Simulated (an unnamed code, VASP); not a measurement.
# Mo2C: VASP beside the unnamed code

One calculation is typed for both programs; each brings its own data sets. How far apart do they land? The cell is taken from a series of runs on this material, whose earlier steps may have relaxed, scaled, displaced or heated it; both programs get it as it stands.

Main program and level: unnamed code; plane waves, with VASP 6.6.1 beside it; PBEsol.

## Step 1: The structure

The cell holds 3 atoms: 1 C and 2 Mo. Cell: a = 2.989 Å, b = 2.989 Å, c = 28.600 Å, α = 90.0°, β = 90.0°, γ = 120.0°. Vacuum lies along c.

## Step 2: unnamed code: zone-centre phonons, PBEsol

The unnamed code runs on its PAW soft_1 files.

Second derivatives magnify differences that forces hide, and they need a tight electronic threshold.

File input.yaml:

```yaml
crystal:
  lattice:
    - [2.9894979163, 0.0, 0.0]
    - [-1.4947489582, 2.5889811401, 0.0]
    - [0.0, 0.0, 28.6]
  atoms:
    - { symbol: C, position: [0.0, 0.0, 0.3496503497] }
    - { symbol: Mo, position: [0.3333333333, 0.6666666667, 0.3895776778] }
    - { symbol: Mo, position: [0.6666666667, 0.3333333333, 0.3097230216] }
  periodic: [true, true, false]
kpoints:
  mp_grid: { grid: [18, 18, 1] }
hamiltonian:
  xc: pbesol
  pseudopotentials: { kind: paw, paw: { folder: soft_1 }, xc_functional: pbe }
scf:
  occupations: { method: methfessel_paxton, width: 0.2 }
output:
  eigenvalues: true
phonons:
  method: dfpt
```

On the command line:

```
dft run input.yaml --threads 4 --pin off --max-ram 16384MiB --backend cpu --events-out ev --progress --plain --runs-dir out
```

Numbers of over 12 decimals in the logs are rounded to 6 here.

The program printed:

```text
Warning: crystal.symmetry: narrowed to the stabiliser of the run's FFT grids — unitary ops 12 → 6. A phonons.method: dfpt run fills in the rows of the dynamical matrix that it does not solve by its symmetry operations, which is exact only for operations that map its FFT grids onto themselves: filled in by any other, the frequencies could depend on the order in which like atoms are typed, or, by more than the grids' own error, on where the crystal sits among the grids' points. Excluded: 6 operations. The run can therefore solve more perturbations, solve them on more k-points, or both, and cost more. [rest of the remark cut]
Engine: dft, aarch64-unknown-linux-gnu
Pseudopotentials: kind: paw
Pseudopotential: C, paw, valence charge 4, recommended cutoff 420 eV (normal), soft_1/C.paw
Pseudopotential: Mo, paw, valence charge 14, recommended cutoff 420 eV (normal), soft_1/Mo.paw
Functional definition: PBEsol
  exchange = pbesol_x
  correlation = pbesol_c
Crystal: 3 atoms, lattice volume = 221.357 Å³
Basis set: ecut = 420 eV, 4199 PW (Γ), exchange–correlation on 40×40×384 points (8 copies of the dense FFT grid, shifted against one another)
Bands: 20, of which v1, the nominal top of the filled ones, is band 16 counted from 1 (15 counted from 0)
Symmetry: 12 space group operations
k-points: 91 of 324 (irreducible under 2 space group operations, time reversal used)
Non-local potential: C, projectors of the file, l = 0: 2, l = 1: 2, l = 2: 1
Non-local potential: Mo, projectors of the file, l = 0: 3, l = 1: 2, l = 2: 2, l = 3: 1
PAW form: soft (Blöchl's): semilocal exchange-correlation on the pseudo side does not see the compensation charge
PAW frozen core: C, regenerated for the run's functional, and the local potential with it (the file was generated under x = pbe(κ = 0.804, μ = 0.219515), c = pbe(β = 0.066725))
PAW frozen core: Mo, regenerated for the run's functional, and the local potential with it (the file was generated under x = pbe(κ = 0.804, μ = 0.219515), c = pbe(β = 0.066725))
PAW one-centre angular grid: C, 110 points (default); XC on 64 Gauss nodes
PAW one-centre angular grid: Mo, 590 points (default); XC on 64 Gauss nodes
Initial density: superposition of atomic densities (neutral atoms: chi_scale 0, normalization atom)
Initial wavefunctions: pseudopotential atomic-orbital guess
Functional: x = pbesol(κ = 0.804, μ = 0.123457), c = pbesol(β = 0.046)
SCF iter   1: F=—  HF=-10044.285961 eV  |F-HF|=—  |Δ(HF+E_count)|=         —  Δρ=7.12e-2  dr2=2.22e1  ethr=3.10e-3  ⟨swp⟩=11.8  Hψ=33180  notcnv=0
automatic band count: the SCF goes on with 24 bands, as 20 were too few: they end inside the smearing window of the response
preconditioner: auto → LDOS  [metal: Δε(μ)=0.033 eV  Ē_g=9.217 eV  σ=0.200 eV  W_gap=0.14  n_scr=16 (ndim 8)  ℏωp=10.0 eV  f_vac=0.750  D(μ)=3.45/eV (n_scr^D=14)  β→1.0]
SCF iter   2: F=—  HF=-10039.834359 eV  |F-HF|=—  |Δ(HF+E_count)|=    4.45e0  S|Δr|=    0.00e0  Δρ=3.20e-2  dr2=3.48e0  ethr=3.10e-3  ⟨swp⟩=5.5  Hψ=7643  notcnv=0  defer=219
SCF iter   3: F=—  HF=-10039.205307 eV  |F-HF|=—  |Δ(HF+E_count)|=   6.29e-1  S|Δr|=    0.00e0  Δρ=8.74e-3  dr2=3.21e-1  ethr=3.10e-3  ⟨swp⟩=4.7  Hψ=7072  notcnv=0  defer=192
SCF iter   4: F=—  HF=-10039.121531 eV  |F-HF|=—  |Δ(HF+E_count)|=   8.38e-2  S|Δr|=    0.00e0  Δρ=2.03e-3  dr2=9.60e-3  ethr=1.00e-3  ⟨swp⟩=3.4  Hψ=5306  notcnv=0  defer=196
SCF iter   5: F=—  HF=-10039.122805 eV  |F-HF|=—  |Δ(HF+E_count)|=   1.27e-3  S|Δr|=    0.00e0  Δρ=5.12e-4  dr2=5.59e-4  ethr=3.00e-5  ⟨swp⟩=3.9  Hψ=4953  notcnv=0  defer=196
SCF iter   6: F=—  HF=-10039.122948 eV  |F-HF|=—  |Δ(HF+E_count)|=   1.43e-4  S|Δr|=    0.00e0  Δρ=1.30e-4  dr2=4.82e-5  ethr=1.75e-6  ⟨swp⟩=3.6  Hψ=4156  notcnv=0  defer=196
SCF iter   7: F=—  HF=-10039.122972 eV  |F-HF|=—  |Δ(HF+E_count)|=   2.43e-5  S|Δr|=    0.00e0  Δρ=3.75e-5  dr2=7.11e-6  ethr=1.51e-7  ⟨swp⟩=3.6  Hψ=3984  notcnv=0  defer=196
SCF iter   8: F=—  HF=-10039.122979 eV  |F-HF|=—  |Δ(HF+E_count)|=   6.64e-6  S|Δr|=    0.00e0  Δρ=1.20e-5  dr2=7.39e-7  ethr=2.22e-8  ⟨swp⟩=3.7  Hψ=3821  notcnv=0  defer=196
SCF iter   9: F=—  HF=-10039.123116 eV  |F-HF|=—  |Δ(HF+E_count)|=   1.37e-4  S|Δr|=    0.00e0  Δρ=3.73e-6  dr2=3.60e-8  ethr=2.31e-9  ⟨swp⟩=3.9  Hψ=4681  notcnv=0  defer=196
SCF iter  10: F=—  HF=-10039.123116 eV  |F-HF|=—  |Δ(HF+E_count)|=   4.64e-8  S|Δr|=    0.00e0  Δρ=5.11e-7  dr2=9.06e-10  ethr=1.12e-10  ⟨swp⟩=4.1  Hψ=4880  notcnv=0  defer=196
SCF iter  11: F=—  HF=-10039.123116 eV  |F-HF|=—  |Δ(HF+E_count)|=   4.91e-9  S|Δr|=    0.00e0  Δρ=1.03e-7  dr2=4.05e-11  ethr=2.83e-12  ⟨swp⟩=3.8  Hψ=4486  notcnv=0  defer=196
SCF iter  12: F=-10039.123116 eV  HF=-10039.123116 eV  |F-HF|=1.00e-10  |Δ(HF+E_count)|=  4.17e-10  S|Δr|=    0.00e0  Δρ=4.88e-8  dr2=5.08e-12  ethr=1.00e-12  ⟨swp⟩=25.8  Hψ=22123  notcnv=0
SCF 1 converged in 12 iterations: F = -10039.123116 eV  dr2 = 5.08e-12
  greatest PAW one-centre occupation: 0.999 electrons in one spin orbital (limit 2), on the Mo atom at site 2 (counted from 0), in its partial waves of l = 0
DFPT response loops at Γ: preconditioner auto → none (partly filled bands, converged f_vac=0.755); β = 0.50; Broyden in place of MSR1
SCF converged after 12 iterations
Stability not checked: this state was not tested for a lower state beside it, because cold or Methfessel-Paxton smearing, or corrected tetrahedra, fill the levels in a way that the test cannot read (fill_not_monotonic; see scf.lower_state_search)
Free energy (F): -10039.123116 eV
Harris-Foulkes:  -10039.123116 eV  (|F-HF|=1.00e-10)
Internal energy: -10039.121401 eV  (E = F + TS)
E sigma→0 (E₀):  -10039.122687 eV
Entropy (-TS):   -0.001715 eV (-0.572 meV/atom)
Fermi energy:    -4.917250 eV
--- Per-component energies (eV) ---
  E_band       = -898.779231
  E_kinetic    = 930.500002
  E_local      = -71309.776253  (includes V_loc(G=0)·N_el)
  E_nonlocal   = 325.255048
  E_hartree    = 34989.295742
  E_xc         = -395.463701
  E_vxc        = -494.002278  (∫ρ·V_xc dr)
  E_paw        = -6404.708962  (= ΣΔE_a)
  E_vpaw       = -329.347409  (= ΣTr[D̂ρ^β])
  E_aug_tail   = 0.000123  (compensation charges beyond the density's cutoff)
  E_ewald      = 31825.336900
  E_core_change = 0.439700  (= ΣΔE_core)
  E_smearing   = -0.001715  (= −TS)
  E_closure    = -0.000000  (closes the sum)
  Σ components = -10039.123116   (vs F -10039.123116, Δ=0.00e0)
--- Band table (eV; the first three rows and the last of 91) ---
  k-point 0: bands = [... 12 lower, -6.8511, -6.4269, -6.4269, -5.6710, -5.6173, -4.7939, -4.7939, -3.5888, ... 4 higher]
  k-point 1: bands = [... 12 lower, -6.8446, -6.5929, -6.3618, -5.7031, -5.5623, -4.8269, -4.8145, -3.5242, ... 4 higher]
  k-point 2: bands = [... 12 lower, -7.0209, -6.7462, -6.1755, -5.9567, -5.4361, -4.8616, -4.7059, -3.3815, ... 4 higher]
  k-point 90: bands = [... 12 lower, -7.7368, -6.9880, -6.2176, -5.1020, -4.1081, -3.2407, -2.5213, -2.3901, ... 4 higher]
  ° read free of the cell's end (the report's vacuum.weakly_bound_levels)
--- Phonons (Γ-DFPT): 6 representative perturbations + reference, on 91 of 324 k-points (Σ response iterations 35) ---
  ASR residual: 1.285e-4 → 0.000e0 eV/Å²; symmetrization residual: 1.496e-5 eV/Å²
  The last average, over the group as it would stand without the narrowing to the FFT grids, took up to 2.805e-7 eV/Å² of the zone centre's force constants
  ASR residual per site (eV/Å²): 1.29e-4 3.52e-5 3.46e-5
  Γ frequencies (cm⁻¹): 0.00 0.00 0.00 164.37 164.37 240.47 646.80 646.80 655.58
  non-analytic LO–TO correction: not included (Born effective charges unavailable; polar crystals: no LO–TO splitting at Γ)
```

It took 79 s on 4 threads of Arm Neoverse V2, shared host; peak memory 1.5 GiB.

[end of part 1 of 2]

[Lines on the potential files, build, host, timing and source positions are cut from VASP's logs without a mark.]

[Logs are printed without paths, hosts, clocks, repeated set-up lines and the standing remarks that a program may print on its own settings, such as how far it seeks lower states.]

[Hosts, paths, dates, database ids (printed as entryN), source tags and the programs' standing remarks are cut or masked in the printed files.]

[VASP runs that did not converge can be left out without a line of their own.]
